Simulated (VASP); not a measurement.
# PC in VASP: further runs, part 2 of 2

VASP 6.6.1. The steps go on from the part before.

## Step 3: Single point, PBE

Contents of INCAR:

```
PREC = Accurate
ENCUT = 600
EDIFF = 1E-6
ISMEAR = 0
SIGMA = 0.2
LREAL = F
LASPH = T
NELM = 120
ALGO = Normal
ISIF = 2
LWAVE = F
LCHARG = T
GGA = PE
LELF = T
LVHAR = T
NBANDS = 12
GGA_COMPAT = F
```

Contents of KPOINTS:

```
Automatic mesh
0
Gamma
  7 7 5
```

Contents of POSCAR:

```
PC
1.0
    2.6772508576      0.0000000000      0.0000000000
    0.0000000000      2.6772508576      0.0000000000
    0.0000000000      0.0000000000      2.6706839837
P C
1 1
Direct
    0.0000000000      0.0000000000      0.0000000000
    0.5000000000      0.5000000000      0.5000000000
```

Potentials or basis: VASP PAW PBE potentials, release 64 (P, C).

On the command line:

```console
$ cat potpaw_PBE.64/P/POTCAR potpaw_PBE.64/C/POTCAR > POTCAR
$ mpirun -np 1 vasp_std > vasp.out
```

OUTCAR:

```text
PREC = Accurate
   ENCUT = 600
   EDIFF = 1E-6
   ISMEAR = 0
   LREAL = F
   LASPH = T
   NELM = 120
   ISIF = 2
   GGA = PE

 ion  position               nearest neighbor table
   1  0.000  0.000  0.000-   2 2.32   2 2.32   2 2.32   2 2.32   2 2.32   2 2.32   2 2.32   2 2.32

   2  0.500  0.500  0.500-   1 2.32   1 2.32   1 2.32   1 2.32   1 2.32   1 2.32   1 2.32   1 2.32

  LATTYP: Found a simple tetragonal cell.
 ALAT       =     2.6772508576
 C/A-ratio  =     0.9975471578

  Lattice vectors:

 A1 = (   2.6772508576,   0.0000000000,   0.0000000000)
 A2 = (   0.0000000000,   2.6772508576,   0.0000000000)
 A3 = (   0.0000000000,   0.0000000000,   2.6706839837)

Analysis of symmetry for initial positions (statically):
=====================================================================
 Subroutine PRICEL returns:
 Original cell was already a primitive cell.

 Routine SETGRP: Setting up the symmetry group for a
 simple tetragonal supercell.

 Subroutine GETGRP returns: Found 16 space group operations
 (whereof 16 operations were pure point group operations)
 out of a pool of 16 trial point group operations.

The static configuration has the point symmetry D_4h.

Analysis of symmetry for dynamics (positions and initial velocities):
=====================================================================
 Subroutine PRICEL returns:
 Original cell was already a primitive cell.

 Routine SETGRP: Setting up the symmetry group for a
 simple tetragonal supercell.

 Subroutine GETGRP returns: Found 16 space group operations
 (whereof 16 operations were pure point group operations)
 out of a pool of 16 trial point group operations.

The dynamic configuration has the point symmetry D_4h.

 Subroutine INISYM returns: Found 16 space group operations
 (whereof 16 operations are pure point group operations),
 and found     1 'primitive' translations

----------------------------------------------------------------------------------------

[... 116 lines left out ...]
   LORBIT       =      0    0 simple, 1 ext, 2 COOP (PROOUT), +10 PAW based schemes
   GGA     = PE    functional components
   LHFCALC =     F    Hartree Fock is set to
   AEXX    =    0.0000 exact exchange contribution
   IVDW    =     0    specifies the selected vdW correction
   LEPSILON=     F    determine dielectric tensor
   LRPA    =     F    only Hartree local field effects (RPA)
 non-spin polarized calculation
 Gauss-broadening in eV      SIGMA  =   0.20
  energy-cutoff  :      600.00
  volume of cell :       19.14
 maximum number of plane-waves:       655
 NGX is ok and might be reduce to    24
   NGX = 11   NGY = 11   NGZ = 11

 number of electron       8.9999999 magnetization

 Free energy of the ion-electron system (eV)
  ---------------------------------------------------
  ext. energy  EPLUGINS =         0.00000000
  ---------------------------------------------------
  free energy    TOTEN  =        -9.94762602 eV

  energy without entropy =       -9.92881778  energy(sigma->0) =       -9.93822190

 E-fermi :  10.7946     XC(G=0): -12.4972

 val. band max:       10.7879860805   @ k =   0.2857   0.2857   0.2000
 cond. band min:      10.8140332014   @ k =   0.4286   0.1429   0.4000
 fundamental gap:      0.0260471209
 Fermi energy:        10.7946434750

 k-point     1 :       0.0000    0.0000    0.0000
  band No.  band energies     occupation
      1      -7.7402      2.00000
      2       8.5511      2.00000
      3       8.5511      2.00000
      4       8.6130      2.00000
      5       8.8253      2.00000
      6      15.3416      0.00000
      7      15.3596      0.00000
      8      19.6398      0.00000
      9      19.6398      0.00000
     10      19.6466      0.00000
     11      29.1838      0.00000
     12      29.2437      0.00000
[... 331 lines left out ...]
 k-point    24 :       0.4286    0.0000    0.4000
  band No.  band energies     occupation
      1      -1.3351      2.00000
      2       1.1004      2.00000
      3       2.5129      2.00000
      4       4.9348      2.00000
      5      12.5257      0.00000
      6      16.2435      0.00000
      7      16.5030      0.00000
      8      17.3217      0.00000
      9      23.1530      0.00000
     10      23.3540      0.00000
     11      23.7031      0.00000
     12      24.1611      0.00000

 [... further k-points ...]
[... 5 lines left out ...]
  --------------------------------------------------------------------------------------
  -------------------------------------------------------------------------------------
  Total       -0.0936708     -0.0936708     -0.0255216      0.0000000     -0.0000000      0.0000000
  in kB       -7.8399660     -7.8399660     -2.1360835      0.0000000     -0.0000000      0.0000000
  external PRESSURE =      -5.9386718 kB  Pullay stress =       0.0000000 kB

 VOLUME and BASIS-vectors are now :
 -----------------------------------------------------------------------------
  energy-cutoff  :      600.00
  volume of cell :       19.14
      direct lattice vectors                 reciprocal lattice vectors
     2.677250858  0.000000000  0.000000000     0.373517482  0.000000000  0.000000000
     0.000000000  2.677250858  0.000000000     0.000000000  0.373517482  0.000000000
     0.000000000  0.000000000  2.670683984     0.000000000  0.000000000  0.374435915

 POSITION                                       TOTAL-FORCE (eV/Angst)
 -----------------------------------------------------------------------------------
      0.00000      0.00000      0.00000         0.000000      0.000000      0.000000
      1.33863      1.33863      1.33534         0.000000      0.000000      0.000000
 -----------------------------------------------------------------------------------
    total drift:                                0.000000     -0.000000     -0.000000

  FREE ENERGIE OF THE ION-ELECTRON SYSTEM (eV)
  ---------------------------------------------------
  free  energy   TOTEN  =        -9.9476260242 eV

  energy  without entropy=       -9.9288177804  energy(sigma->0) =       -9.93822190
```

stdout:

```text
POSCAR found type information on POSCAR P C
 POSCAR found :  2 types and       2 ions
 scaLAPACK will be used
 LDA part: xc-table for (Slater+PW92), standard interpolation
 POSCAR, INCAR and KPOINTS ok, starting setup
 FFT: planning ... GRIDC
 FFT: planning ... GRID_SOFT
 FFT: planning ... GRID
 WAVECAR not read
 entering main loop
```

Wall time 9.1 s (1 thread of AMD EPYC 7R43 (Zen 3), shared host); peak memory 0.09 GiB.

Results:

```
Free energy : -9.9476 eV
Pressure    : -0.6 GPa
```

Caveat: the k points lie up to 0.47 Å⁻¹ apart.

## Step 4: Single point, PBE

Contents of INCAR:

```
SYSTEM = PC
PREC = Accurate ; ENCUT = 600
EDIFF = 1E-6 ; ISMEAR = 0
SIGMA = 0.2 ; LREAL = .FALSE.
LASPH = .TRUE. ; NELM = 120
ALGO = Normal ; ISIF = 2
LWAVE = .FALSE. ; LCHARG = .FALSE.
GGA = PE ; NBANDS = 22
GGA_COMPAT = .FALSE.
```

Contents of KPOINTS:

```
regular mesh
0
G
  4 4 4
  0 0 0
```

Contents of POSCAR:

```
PC
1.0
    3.9579095363      0.0000000000      0.0000000000
    0.0000000000      3.9579095363      0.0000000000
    0.0000000000      0.0000000000      3.9579095363
P C
3 3
Direct
    0.5000000000      0.5000000000      0.0000000000
    0.5000000000      0.0000000000      0.5000000000
    0.0000000000      0.5000000000      0.5000000000
    0.0000000000      0.0000000000      0.5000000000
    0.0000000000      0.5000000000      0.0000000000
    0.5000000000      0.0000000000      0.0000000000
```

Potentials or basis: VASP PAW PBE potentials, release 64 (P, C).

On the command line:

```console
$ cat potpaw_PBE.64/P/POTCAR potpaw_PBE.64/C/POTCAR > POTCAR
$ mpirun -np 1 vasp_std > vasp.out
```

OUTCAR:

```text
SYSTEM = PC
   PREC = Accurate
   ENCUT = 600
   EDIFF = 1E-6
   ISMEAR = 0
   LREAL = .FALSE.
   LASPH = .TRUE.
   NELM = 120
   ISIF = 2
   GGA = PE

 ion  position               nearest neighbor table
   1  0.500  0.500  0.000-   5 1.98   6 1.98   6 1.98   5 1.98   2 2.80   3 2.80   2 2.80   2 2.80
                             2 2.80   3 2.80   3 2.80   3 2.80
   2  0.500  0.000  0.500-   4 1.98   6 1.98   6 1.98   4 1.98   1 2.80   1 2.80   1 2.80   3 2.80
                             1 2.80   3 2.80   3 2.80   3 2.80
   3  0.000  0.500  0.500-   4 1.98   5 1.98   5 1.98   4 1.98   1 2.80   1 2.80   2 2.80   2 2.80
                             1 2.80   2 2.80   1 2.80   2 2.80
   4  0.000  0.000  0.500-   2 1.98   3 1.98   3 1.98   2 1.98
   5  0.000  0.500  0.000-   1 1.98   3 1.98   3 1.98   1 1.98
   6  0.500  0.000  0.000-   1 1.98   2 1.98   2 1.98   1 1.98

  LATTYP: Found a simple cubic cell.
 ALAT       =     3.9579095363

  Lattice vectors:

 A1 = (   3.9579095363,   0.0000000000,   0.0000000000)
 A2 = (   0.0000000000,   3.9579095363,   0.0000000000)
 A3 = (   0.0000000000,   0.0000000000,   3.9579095363)

[... 170 lines left out ...]
 val. band max:        9.2834716551   @ k =   0.0000   0.0000   0.0000
 cond. band min:       9.4416022598   @ k =   0.2500   0.2500   0.0000
 fundamental gap:      0.1581306048
 Fermi energy:         9.2870505357

 k-point     1 :       0.0000    0.0000    0.0000
  band No.  band energies     occupation
      1      -8.9314      2.00000
      2      -3.0395      2.00000
      3      -3.0395      2.00000
      4       0.2243      2.00000
      5       0.2243      2.00000
      6       0.2243      2.00000
[... 239 lines left out ...]
     21      13.7699      0.00000
     22      15.1766      0.00000

------------------------ aborting loop because EDIFF is reached ----------------------------------------

  FORCE on cell =-STRESS in cart. coord.  units (eV):
  Direction    XX          YY          ZZ          XY          YZ          ZX
  --------------------------------------------------------------------------------------
  -------------------------------------------------------------------------------------
  Total       -0.1362362     -0.1362362     -0.1362362     -0.0000000      0.0000000     -0.0000000
  in kB       -3.5205101     -3.5205101     -3.5205101     -0.0000000      0.0000000     -0.0000000
  external PRESSURE =      -3.5205101 kB  Pullay stress =       0.0000000 kB

 VOLUME and BASIS-vectors are now :
 -----------------------------------------------------------------------------
  energy-cutoff  :      600.00
  volume of cell :       62.00
      direct lattice vectors                 reciprocal lattice vectors
     3.957909536  0.000000000  0.000000000     0.252658630  0.000000000  0.000000000
     0.000000000  3.957909536  0.000000000     0.000000000  0.252658630  0.000000000
     0.000000000  0.000000000  3.957909536     0.000000000  0.000000000  0.252658630

 POSITION                                       TOTAL-FORCE (eV/Angst)
 -----------------------------------------------------------------------------------
      1.97895      1.97895      0.00000         0.000000      0.000000      0.000000
      1.97895      0.00000      1.97895         0.000000      0.000000      0.000000
      0.00000      1.97895      1.97895         0.000000      0.000000      0.000000
      0.00000      0.00000      1.97895         0.000000      0.000000      0.000000
      0.00000      1.97895      0.00000         0.000000      0.000000      0.000000
      1.97895      0.00000      0.00000         0.000000      0.000000      0.000000
 -----------------------------------------------------------------------------------
    total drift:                                0.000000      0.000000      0.000000

  FREE ENERGIE OF THE ION-ELECTRON SYSTEM (eV)
  ---------------------------------------------------
  free  energy   TOTEN  =       -33.1250639413 eV

  energy  without entropy=      -33.0804312857  energy(sigma->0) =      -33.10274761
```

Run time: 18 s. Hardware: 1 thread of AMD EPYC 7R43 (Zen 3), shared host; peak memory 0.14 GiB.

Results:

- Free energy: -33.1251 eV
- Pressure: -0.4 GPa

Caveat: the k points lie up to 0.40 Å⁻¹ apart.

## Step 5: Relaxation of cell and atoms, PBE

This run uses another cell than the first one, of 16.57 Å³/atom, 1.733 times its volume.

Contents of INCAR:

```
PREC = Accurate
ENCUT = 600
EDIFF = 1E-7
ISMEAR = 0
SIGMA = 0.2
LREAL = False
LASPH = True
NELM = 120
ALGO = Normal
ISIF = 3
LWAVE = False
LCHARG = False
GGA = PE
IBRION = 2
NSW = 36
EDIFFG = -0.08
GGA_COMPAT = False
NELMIN = 4
```

Contents of KPOINTS:

```
regular mesh
0
Gamma
  6 6 6
```

Contents of POSCAR:

```
PC
1.0
    3.2117736300      0.0000000000      0.0000000000
    0.0000000000      3.2117736300      0.0000000000
    0.0000000000      0.0000000000      3.2117736300
P C
1 1
Direct
    0.0000000000      0.0000000000      0.0000000000
    0.5000000000      0.5000000000      0.5000000000
```

On the command line:

```console
$ cat potpaw_PBE.64/P/POTCAR potpaw_PBE.64/C/POTCAR > POTCAR
$ mpirun -np 1 vasp_std > vasp.out
```

Run time: 20 s. Hardware: 1 thread of AMD EPYC 7R43 (Zen 3), shared host; peak memory 0.12 GiB.

Results (log left out):

* Free energy: -9.9815 eV
* Relaxed volume: 9.62 Å³/atom
* Relaxed cell: a = 2.680 Å, b = 2.680 Å, c = 2.680 Å, α = 90.00°, β = 90.00°, γ = 90.00°
* Space group after relaxing (to 0.05 Å): Pm-3m (No. 221)
* Energy gained by relaxing: 880.8 meV/atom
* Ionic steps: 3
* Pressure after relaxing: -1.1 GPa

The path:
| step | energy change (eV) | largest force (eV/Å) | pressure (GPa) | volume (Å³) |
| --- | --- | --- | --- | --- |
| 1 | 0.0000 | 0.0000 | -23.47 | 33.13 |
| 2 | -1.5030 | 0.0000 | -18.89 | 22.81 |
| 3 | -1.7617 | 0.0000 | -1.08 | 19.25 |

Final structure:
```yaml
crystal:
  lattice:
    - [2.67998, 0.00000, 0.00000]
    - [0.00000, 2.67998, 0.00000]
    - [0.00000, 0.00000, 2.67998]
  atoms:
    - { symbol: P, position: [0.00000, 0.00000, 0.00000] }
    - { symbol: C, position: [0.50000, 0.50000, 0.50000] }
```

Levels at points of the mesh, in eV from the Fermi level:
```tsv
k point	band 2	band 3	band 4	band 5	band 6	band 7
(0.00, 0.00, 0.00)	-2.05	-2.05	-2.05	-1.86	4.71	4.71
(0.50, 0.00, 0.00)	-13.55	0.76	0.76	2.61	3.42	3.75
(0.50, 0.50, 0.00)	-9.27	-8.58	-8.58	2.24	5.88	6.59
(0.50, 0.50, 0.50)	-5.41	-4.20	-4.20	-4.20	-3.66	-3.66
```

Caveat: the volume moved by over 15 % at a fixed basis, so the end points are rough; the bands computed are all filled at some k points, so no gap is given.

## Step 6: Summary

| task | cell | k mesh | gap on the mesh (eV) | pressure (GPa) |
| --- | --- | --- | --- | --- |
| single point | a = 2.674 Å, 2 atoms | 6 × 6 × 6 | none | -0.3 |
| single point | a = 2.677, b = 2.677, c = 2.671 Å, 2 atoms | 7 × 7 × 5 | none | -0.6 |
| single point | a = 3.958 Å, 6 atoms | 4 × 4 × 4 | none | -0.4 |
| relaxation of cell and atoms | relaxed from a = 3.212 Å, 2 atoms | 6 × 6 × 6 | - | -1.1 |

Alike in all rows: level PBE; potentials or basis VASP PAW PBE potentials, release 64 (P, C); no spin polarisation; cutoff (eV) 600; smearing gaussian 0.2 eV.

Caveats: some runs use coarse meshes; the volume moved by over 15 % at a fixed basis, so the end points are rough (some runs); the bands computed are all filled at some k points, so no gap is given (some runs).

Absolute energies hang on the potentials; compare differences alone.

Refining the calculation:

There is a warning in the output of one of the VASP runs behind these results (PC, PBE, 6×6×6 mesh):

```
Your highest band is occupied at some k-points! Unless you are
performing a calculation for an insulator or semiconductor, without
unoccupied bands, you have included TOO FEW BANDS!! Please increase
the parameter NBANDS in file INCAR to ensure that the highest band
is unoccupied at all k-points. It is always recommended to include
a few unoccupied bands to accelerate the convergence of
molecular-dynamics runs (even for insulators or semiconductors),
since the presence of unoccupied bands improves wavefunction
prediction and helps to suppress 'band-crossings'.
```

With 8 bands the highest one wasn't always empty. A run without an empty band can't tell whether further states should be occupied, and if they should, its results are off.

The run was repeated with this line in the INCAR, all else as before:

```
NBANDS = 14
```

The warning no longer appears.

|  | first run | second run |
| --- | --- | --- |
| energy per atom, σ → 0 (eV) | -4.9870 | -4.9870 |
| relaxed volume per atom (Å³) | 9.62 | 9.62 |
| relaxed length of the first cell vector (Å) | 2.680 | 2.680 |

Here the values hardly move, which could only be known by checking.

Both runs used VASP 6.6.1, the later one in a build with local bug fixes. The second took 13 s on one core of an Intel Xeon 6975P-C, on a shared host.
